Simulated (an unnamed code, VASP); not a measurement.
**Te: VASP beside the unnamed code**

The input INCAR:

```
PREC     = Accurate       # precision mode
ENCUT    = 600            # plane-wave cutoff, eV
EDIFF    = 1E-6           # SCF threshold, eV
ISMEAR   = 0              # smearing method
SIGMA    = 0.1            # smearing width, eV
LREAL    = False          # projectors in reciprocal space
LASPH    = True           # aspherical terms in the spheres
NELM     = 80             # most SCF steps
ALGO     = Normal         # electronic algorithm
ISIF     = 3              # what is computed and relaxed
LWAVE    = False          # write WAVECAR
LCHARG   = False          # write CHGCAR
GGA      = PE             # functional
IBRION   = 2              # ionic algorithm
NSW      = 90             # ionic steps
EDIFFG   = -0.04          # ionic threshold
```

File KPOINTS:

```
Automatic mesh
0
Gamma
  2 2 6
```

File POSCAR:

```
Te
1.0
    7.5068496700      0.0000000000      0.0000000000
    0.0000000000      7.5068496700      0.0000000000
    0.0000000000      0.0000000000      2.7526453800
Te
6
Direct
    0.1767953900      0.3232046100      0.0000000000
    0.3232046100      0.8232046100      0.0000000000
    0.8232046100      0.6767953900      0.0000000000
    0.6767953900      0.1767953900      0.0000000000
    0.0000000000      0.0000000000      0.0000000000
    0.5000000000      0.5000000000      0.0000000000
```

Input for the unnamed code:

```yaml
crystal:
  lattice:
    - [7.50684967, 0.0, 0.0]
    - [0.0, 7.50684967, 0.0]
    - [0.0, 0.0, 2.75264538]
  atoms:
    - { symbol: Te, position: [0.17679539, 0.32320461, 0.0] }
    - { symbol: Te, position: [0.32320461, 0.82320461, 0.0] }
    - { symbol: Te, position: [0.82320461, 0.67679539, 0.0] }
    - { symbol: Te, position: [0.67679539, 0.17679539, 0.0] }
    - { symbol: Te, position: [0.0, 0.0, 0.0] }
    - { symbol: Te, position: [0.5, 0.5, 0.0] }
basis:
  ecutwfc: 420
kpoints:
  mp_grid: { grid: [2, 2, 6] }
hamiltonian:
  xc: pbe
scf:
  occupations: { method: gaussian, width: 0.1 }
  lower_state_search: "off"
output:
  forces: true
  stress: true
  eigenvalues: true
relax:
  adjacent_minimum: "off"
  f_tol: 0.04
  max_steps: 70
  cell: { stress_tol: 0.4 }
```

Alike in both runs: task relaxation of cell and atoms; functional PBE; k mesh 2 × 2 × 6; occupations gaussian, width 0.1 eV; no spin polarisation.

|  | VASP | unnamed code |
| --- | --- | --- |
| version | VASP 6.6.1 | unnamed code |
| potentials or method | VASP PAW PBE potentials, release 64 (Te) | scalar-relativistic, plane waves, PAW |
| plane-wave cutoff (eV) | 600 | 420 |
| valence electrons in the cell | 36 | 96 |

|  | VASP | unnamed code | unnamed code less VASP |
| --- | --- | --- | --- |
| gap on the k mesh at the Fermi level, each at its own relaxed structure (eV) | none | none | - |
| relaxed volume (Å³/atom) | 38.57 | 38.86 | +0.291 |
| relaxed length of the cell vector where the two differ most in proportion (Å) | 8.630 | 8.660 | +0.0293 |

A gap of «none» marks a metal or a gap that the smearing closes. VASP's potentials hold 36 valence electrons a cell and the unnamed code's 96, so a difference there can come from the potentials and not from the codes.

The k mesh is coarse, so the values compare programs but aren't converged. Spin-orbit coupling is off throughout. Noted on VASP's run: the volume moved by over 15 %; too few bands were computed for a metal, which may touch its energy and stress.

Time and hardware:

- unnamed code: 96 s of wall time on 1 thread of an Arm Neoverse V2, started by `dft run input.yaml --threads 1 --pin off --max-ram 2560MiB --backend cpu --events-out ev --progress --plain --runs-dir out`.

Each run was timed once on a shared host, so it is rough. The unnamed code's time covers its whole relaxation, of 13 steps. The unnamed code was a development build. These times show the scale of the cost.

A closer look at the VASP input:

There is a warning in the output of the VASP run above:

```
Your highest band is occupied at some k-points! Unless you are
performing a calculation for an insulator or semiconductor, without
unoccupied bands, you have included TOO FEW BANDS!! Please increase
the parameter NBANDS in file INCAR to ensure that the highest band
is unoccupied at all k-points. It is always recommended to include
a few unoccupied bands to accelerate the convergence of
molecular-dynamics runs (even for insulators or semiconductors),
since the presence of unoccupied bands improves wavefunction
prediction and helps to suppress 'band-crossings'.
```

With 22 bands the highest one wasn't always empty. A run without an empty band can't tell whether further states should be occupied, and if they should, its results are off.

So the calculation was run again with this line in the INCAR, all else as before:

```
NBANDS = 31
```

The warning no longer appears.

|  | first run | second run |
| --- | --- | --- |
| relaxed volume per atom (Å³) | 38.57 | 38.51 |
| relaxed length of the first cell vector (Å) | 8.630 | 8.626 |

Here the values hardly move, which could only be known by checking.

Both runs used VASP 6.6.1, the later one in a build with local bug fixes.
